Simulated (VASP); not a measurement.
# SbW2 (Fm-3m) in VASP: a series of runs, part 2 of 2

VASP 6.6.1. Earlier steps stand in the parts before.

**5. Relaxation of cell and atoms, PBE, target pressure 30 GPa, at which the enthalpy is minimised**

INCAR

```
SYSTEM = SbW2
ALGO     = Normal         ! electronic algorithm
EDIFF    = 1E-7           ! SCF threshold, eV
EDIFFG   = -0.02          ! ionic threshold
ENCUT    = 600            ! plane-wave cutoff, eV
GGA      = PE             ! functional
IBRION   = 2              ! ionic algorithm
ISIF     = 3              ! what is computed and relaxed
ISMEAR   = -1             ! smearing method
LASPH    = .TRUE.         ! aspherical terms in the spheres
LCHARG   = .FALSE.        ! write CHGCAR
LREAL    = .FALSE.        ! projectors in reciprocal space
LWAVE    = .FALSE.        ! write WAVECAR
NELM     = 60             ! most SCF steps
NSW      = 60             ! ionic steps
PREC     = Accurate       ! precision mode
PSTRESS  = 300          
SIGMA    = 0.05           ! smearing width, eV
```

KPOINTS

```
k-points
0
G
  7 7 7
  0 0 0
```

POSCAR

```
SbW2
1.0
    0.0000000000      3.1330100000      3.1330100000
    3.1330100000      0.0000000000      3.1330100000
    3.1330100000      3.1330100000      0.0000000000
Sb W
1 2
Direct
    0.5000000000      0.5000000000      0.5000000000
    0.2500000000      0.2500000000      0.2500000000
    0.7500000000      0.7500000000      0.7500000000
```

Potentials or basis: VASP PAW PBE potentials, release 64 (Sb, W_sv).

Command:

```sh
cat potpaw_PBE.64/Sb/POTCAR potpaw_PBE.64/W_sv/POTCAR > POTCAR
mpirun -np 1 vasp_std > vasp.out
```

OUTCAR:

```text
SYSTEM = SbW2
   EDIFF = 1E-7
   EDIFFG = -0.02
   ENCUT = 600
   GGA = PE
   IBRION = 2
   ISIF = 3
   ISMEAR = -1
   LASPH = .TRUE.
   LREAL = .FALSE.
   NELM = 60
   NSW = 60
   PREC = Accurate
   PSTRESS = 300

 ion  position               nearest neighbor table
   1  0.500  0.500  0.500-   2 2.71   2 2.71   2 2.71   3 2.71   3 2.71   3 2.71   3 2.71   2 2.71

   2  0.250  0.250  0.250-   1 2.71   1 2.71   1 2.71   1 2.71   3 3.13   3 3.13   3 3.13   3 3.13
                             3 3.13   3 3.13
   3  0.750  0.750  0.750-   1 2.71   1 2.71   1 2.71   1 2.71   2 3.13   2 3.13   2 3.13   2 3.13
                             2 3.13   2 3.13

  LATTYP: Found a face centered cubic cell.
 ALAT       =     6.2660200000

  Lattice vectors:

 A1 = (   0.0000000000,   3.1330100000,   3.1330100000)
 A2 = (   3.1330100000,   0.0000000000,   3.1330100000)
 A3 = (   3.1330100000,   3.1330100000,   0.0000000000)

Analysis of symmetry for initial positions (statically):
=====================================================================
 Subroutine PRICEL returns:
 Original cell was already a primitive cell.

 Routine SETGRP: Setting up the symmetry group for a
 face centered cubic supercell.

 Subroutine GETGRP returns: Found 48 space group operations
 (whereof 48 operations were pure point group operations)
 out of a pool of 48 trial point group operations.

The static configuration has the point symmetry O_h .

Analysis of symmetry for dynamics (positions and initial velocities):
=====================================================================
 Subroutine PRICEL returns:
 Original cell was already a primitive cell.

 Routine SETGRP: Setting up the symmetry group for a
 face centered cubic supercell.

 Subroutine GETGRP returns: Found 48 space group operations
 (whereof 48 operations were pure point group operations)
 out of a pool of 48 trial point group operations.

The dynamic configuration has the point symmetry O_h .

 Subroutine INISYM returns: Found 48 space group operations
 (whereof 48 operations are pure point group operations),
 and found     1 'primitive' translations

----------------------------------------------------------------------------------------

                                     Primitive cell

  volume of cell :      61.5057

  direct lattice vectors                    reciprocal lattice vectors
     0.000000000  3.133010000  3.133010000    -0.159590937  0.159590937  0.159590937
     3.133010000  0.000000000  3.133010000     0.159590937 -0.159590937  0.159590937
     3.133010000  3.133010000  0.000000000     0.159590937  0.159590937 -0.159590937

  length of vectors
     4.430745233  4.430745233  4.430745233     0.276419610  0.276419610  0.276419610

  position of ions in fractional coordinates (direct lattice)
     0.500000000  0.500000000  0.500000000
     0.250000000  0.250000000  0.250000000
     0.750000000  0.750000000  0.750000000

  ion indices of the primitive-cell ions
   primitive index   ion index
                 1           1
                 2           2
                 3           3

----------------------------------------------------------------------------------------

 KPOINTS: k-points

Automatic generation of k-mesh.
 Grid dimensions read from file:
 generate k-points for:    7    7    7

 Generating k-lattice:

  Cartesian coordinates                     Fractional coordinates (reciprocal lattice)
    -0.022798705  0.022798705  0.022798705     0.142857143  0.000000000  0.000000000
     0.022798705 -0.022798705  0.022798705     0.000000000  0.142857143  0.000000000
     0.022798705  0.022798705 -0.022798705     0.000000000  0.000000000  0.142857143

  Length of vectors
     0.039488516  0.039488516  0.039488516

  Shift w.r.t. Gamma in fractional coordinates (k-lattice)
     0.000000000  0.000000000  0.000000000

 Subroutine IBZKPT returns following result:
 ===========================================

 Found     20 irreducible k-points:

 Following reciprocal coordinates:
            Coordinates               Weight
  0.000000  0.000000  0.000000      1.000000
  0.142857  0.000000  0.000000      8.000000
  0.285714  0.000000  0.000000      8.000000
  0.428571  0.000000  0.000000      8.000000
  0.142857  0.142857  0.000000      6.000000
  0.285714  0.142857  0.000000     24.000000
[... 12 lines left out ...]
 -0.428571  0.428571  0.142857     24.000000
 -0.285714  0.428571  0.142857     24.000000
   k-points           NKPTS =     20   k-points in BZ     NKDIM =     20   number of bands    NBANDS=     20
   number of dos      NEDOS =    301   number of ions     NIONS =      3
   total plane-waves  NPLWV =  46656
   dimension x,y,z NGX =    36 NGY =   36 NGZ =   36
   dimension x,y,z NGXF=    72 NGYF=   72 NGZF=   72
   ions per type =               1   2
   NGX,Y,Z   is equivalent  to a cutoff of  13.51, 13.51, 13.51 a.u.
   NGXF,Y,Z  is equivalent  to a cutoff of  27.02, 27.02, 27.02 a.u.
 SYSTEM =  SbW2
   PREC   = accura    normal or accurate (medium, high low for compatibility)
   ISTART =      0    job   : 0-new  1-cont  2-samecut
   ICHARG =      2    charge: 1-file 2-atom 10-const
   ISPIN  =      1    spin polarized calculation?
   LNONCOLLINEAR =      F non collinear calculations
   LSORBIT =      F    spin-orbit coupling
   LASPH  =      T    aspherical Exc in radial PAW
   ENCUT  =  600.0 eV  44.10 Ry    6.64 a.u.   8.85  8.85  8.85*2*pi/ulx,y,z
   NELM   =     60;   NELMIN=  2; NELMDL= -5     # of ELM steps
   EDIFF  = 0.1E-06   stopping-criterion for ELM
   LREAL  =      F    real-space projection
   EDIFFG = -.2E-01   stopping-criterion for IOM
   NSW    =     60    number of steps for IOM
   IBRION =      2    ionic relax: 0-MD 1-quasi-New 2-CG
   NFREE  =      1    steps in history (QN), initial steepest desc. (CG)
   ISIF   =      3    stress and relaxation
   ISYM   =      2    0-nonsym 1-usesym 2-fastsym
   POTIM  = 0.5000    time-step for ionic-motion
   TEBEG  =    0.0;   TEEND  =   0.0 temperature during run
   PSTRESS=  300.0 pullay stress
   NELECT =      33.0000    total number of electrons
   NUPDOWN=      -1.0000    fix difference up-down
   EMIN   =  10.00;   EMAX   =-10.00  energy-range for DOS
   EFERMI =   0.00;   METHOD = LEGACY
   ISMEAR =    -1;   SIGMA  =   0.05  broadening in eV -4-tet -1-fermi 0-gaus
   EFERMI_NEDOS =   21; number of points for ismear=-14 and -15
   IALGO  =     38    algorithm
   IMIX   =      4    mixing-type and parameters
     AMIX     =   0.40;   BMIX     =  1.00
     AMIX_MAG =   1.60;   BMIX_MAG =  1.00
  volume/ion in A,a.u.               =      20.50       138.35
  Fermi-wavevector in a.u.,A,eV,Ry     =   1.330274  2.513853 24.077255  1.769628
  Thomas-Fermi vector in A             =   2.459373
   LORBIT       =      0    0 simple, 1 ext, 2 COOP (PROOUT), +10 PAW based schemes
   GGA     = PE    functional components
   LHFCALC =     F    Hartree Fock is set to
   AEXX    =    0.0000 exact exchange contribution
   IVDW    =     0    specifies the selected vdW correction
   LEPSILON=     F    determine dielectric tensor
   LRPA    =     F    only Hartree local field effects (RPA)
 conjugate gradient relaxation of ions
 non-spin polarized calculation
  energy-cutoff  :      600.00
  volume of cell :       61.51
 maximum number of plane-waves:      2085
   NGX = 17   NGY = 17   NGZ = 17

--------------------------------------- Ionic step        1  -------------------------------------------

 number of electron      33.0000001 magnetization

 Free energy of the ion-electron system (eV)
  ---------------------------------------------------
  ext. energy  EPLUGINS =         0.00000000
  ---------------------------------------------------
  free energy    TOTEN  =       -25.60028596 eV

  energy without entropy =      -25.56467094  energy(sigma->0) =      -25.58247845

 E-fermi :   9.3364     XC(G=0): -11.7491

 val. band max:        9.3176533683   @ k =  -0.4286   0.1429   0.0000
 cond. band min:       9.3447429492   @ k =   0.2857   0.2857   0.0000
 fundamental gap:      0.0270895809
 Fermi energy:         9.3363944171

 k-point     1 :       0.0000    0.0000    0.0000
  band No.  band energies     occupation
      1     -64.7359      2.00000
      2     -64.7058      2.00000
      3     -29.0373      2.00000
      4     -29.0373      2.00000
      5     -29.0373      2.00000
      6     -28.8502      2.00000
[... 12 lines left out ...]
     19      12.8511      0.00000
[... 589 lines left out ...]
  enthalpy is  TOTEN    =       -14.8478136096 eV   P V=       10.2278802170

--------------------------------------- Ionic step        5  -------------------------------------------

 number of electron      33.0000000 magnetization

 Free energy of the ion-electron system (eV)
  ---------------------------------------------------
  ext. energy  EPLUGINS =         0.00000000
  ---------------------------------------------------
  free energy    TOTEN  =       -24.97203472 eV

  energy without entropy =      -24.94302042  energy(sigma->0) =      -24.95752757

 E-fermi :  11.0556     XC(G=0): -12.4123

 val. band max:       11.0211059231   @ k =  -0.4286   0.1429   0.0000
 cond. band min:      11.0711400461   @ k =   0.2857   0.2857   0.0000
 fundamental gap:      0.0500341230
 Fermi energy:        11.0556429427

 k-point     1 :       0.0000    0.0000    0.0000
  band No.  band energies     occupation
      1     -62.7912      2.00000
      2     -62.7342      2.00000
      3     -27.2182      2.00000
      4     -27.2182      2.00000
      5     -27.2182      2.00000
      6     -26.9257      2.00000
[... 12 lines left out ...]
     19      15.3494      0.00000
[... 466 lines left out ...]
  FREE ENERGIE OF THE ION-ELECTRON SYSTEM (eV)
  ---------------------------------------------------
  free  energy   TOTEN  =       -24.9720347162 eV

  energy  without entropy=      -24.9430204240  energy(sigma->0) =      -24.95752757

  enthalpy is  TOTEN    =       -14.8533948580 eV   P V=       10.1186398581

 reached required accuracy - stopping structural energy minimisation
```

It took 66 s on 1 thread of Intel Xeon 6975P-C (Granite Rapids), shared host; peak memory 0.22 GiB.

Results:

- Free energy: -24.9720 eV
- Relaxed volume: 18.01 Å³/atom
- Relaxed cell: a = 4.244 Å, b = 4.244 Å, c = 4.244 Å, α = 60.00°, β = 60.00°, γ = 60.00°
- Space group after relaxing (to 0.05 Å): Fm-3m (No. 225)
- Energy change on relaxing (the enthalpy is what falls): +209.4 meV/atom
- Ionic steps: 5
- Pressure after relaxing: 30.0 GPa

Step by step:
| step | energy change (eV) | largest force (eV/Å) | pressure (GPa) | volume (Å³) |
| --- | --- | --- | --- | --- |
| 1 | 0.0000 | 0.0000 | 0.23 | 61.51 |
| 2 | 19.8330 | 0.0000 | 382.91 | 33.45 |
| 3 | 0.3918 | 0.0000 | 22.64 | 55.48 |
| 4 | 0.5246 | 0.0000 | 26.94 | 54.62 |
| 5 | 0.6283 | 0.0000 | 30.05 | 54.04 |

Final structure:
```cif
data_structure
_symmetry_space_group_name_H-M 'P 1'
_symmetry_Int_Tables_number 1
_cell_length_a 4.2437
_cell_length_b 4.2437
_cell_length_c 4.2437
_cell_angle_alpha 60.000
_cell_angle_beta 60.000
_cell_angle_gamma 60.000
_cell_volume 54.04
loop_
_atom_site_label
_atom_site_type_symbol
_atom_site_fract_x
_atom_site_fract_y
_atom_site_fract_z
_atom_site_occupancy
Sb1 Sb 0.50000 0.50000 0.50000 1
W1 W 0.25000 0.25000 0.25000 1
W2 W 0.75000 0.75000 0.75000 1
```

Levels at points of the mesh, in eV from the Fermi level:
```csv
k point,band 14,band 15,band 16,band 17,band 18,band 19,band 20
"(0.00, 0.00, 0.00)",-3.58,1.39,2.06,2.06,2.06,4.29,4.29
```

Caveat: the cell is relaxed towards a set pressure, so the enthalpy falls and the energy may rise; the bands computed are all filled at some k points, so no gap is given.

**6. The reference run**

An earlier run on the cell as given: functional PBE; potentials or basis VASP PAW PBE potentials, release 64 (Sb, W_sv); cutoff 520 eV; k mesh 7 × 7 × 7; occupations fermi-dirac, width 0.05 eV; no spin polarisation.

* Pressure: 0.2 GPa
* Band gap on the k mesh: none (metal or under the smearing width)

**7. Overview**

| task | cell | cutoff (eV) | target pressure | pressure (GPa) |
| --- | --- | --- | --- | --- |
| relaxation of cell and atoms | relaxed to 5 GPa | 600 | 5 GPa | 4.9 |
| relaxation of cell and atoms | relaxed to 10 GPa | 600 | 10 GPa | 9.9 |
| relaxation of cell and atoms | relaxed to 20 GPa | 600 | 20 GPa | 20.0 |
| relaxation of cell and atoms | relaxed to 30 GPa | 600 | 30 GPa | 30.0 |
| single point | as given | 520 | - | 0.2 |

Alike in all rows: level PBE; potentials or basis VASP PAW PBE potentials, release 64 (Sb, W_sv); no spin polarisation; k mesh 7 × 7 × 7; smearing fermi-dirac 0.05 eV.

Caveats: the cell is relaxed towards a set pressure, so the enthalpy falls and the energy may rise (some runs); the bands computed are all filled at some k points, so no gap is given (some runs).

Absolute energies hang on the potentials; compare differences alone.

Checking the settings:

The output of some of the VASP runs behind these results holds a warning:

```
Your highest band is occupied at some k-points! Unless you are
performing a calculation for an insulator or semiconductor, without
unoccupied bands, you have included TOO FEW BANDS!! Please increase
the parameter NBANDS in file INCAR to ensure that the highest band
is unoccupied at all k-points. It is always recommended to include
a few unoccupied bands to accelerate the convergence of
molecular-dynamics runs (even for insulators or semiconductors),
since the presence of unoccupied bands improves wavefunction
prediction and helps to suppress 'band-crossings'.
```

With so few bands the highest one wasn't always empty. A run without an empty band can't tell whether further states should be occupied, and if they should, its results are off.

Each run in the table below was done again with the change shown and all else as before. The warning no longer appears. No other runs are compared here.

| run | change | quantity | first run | second run |
| --- | --- | --- | --- | --- |
| step 5: SbW2, PBE, 7×7×7 mesh, PSTRESS 300 | NBANDS default → 28 | energy per atom, σ → 0 (eV) | -8.3192 | -8.3192 |
| SbW2, PBE, 7×7×7 mesh, PSTRESS 50; its input isn't in this part, but step 7 uses its results | NBANDS default → 28 | energy per atom, σ → 0 (eV) | -8.5197 | -8.5197 |

The values in the table hardly move, which could only be known by checking.

All runs used VASP 6.6.1, the later ones in a build with local bug fixes. The second runs took 65 s to 117 s each on one core of an Intel Xeon, on a shared host.
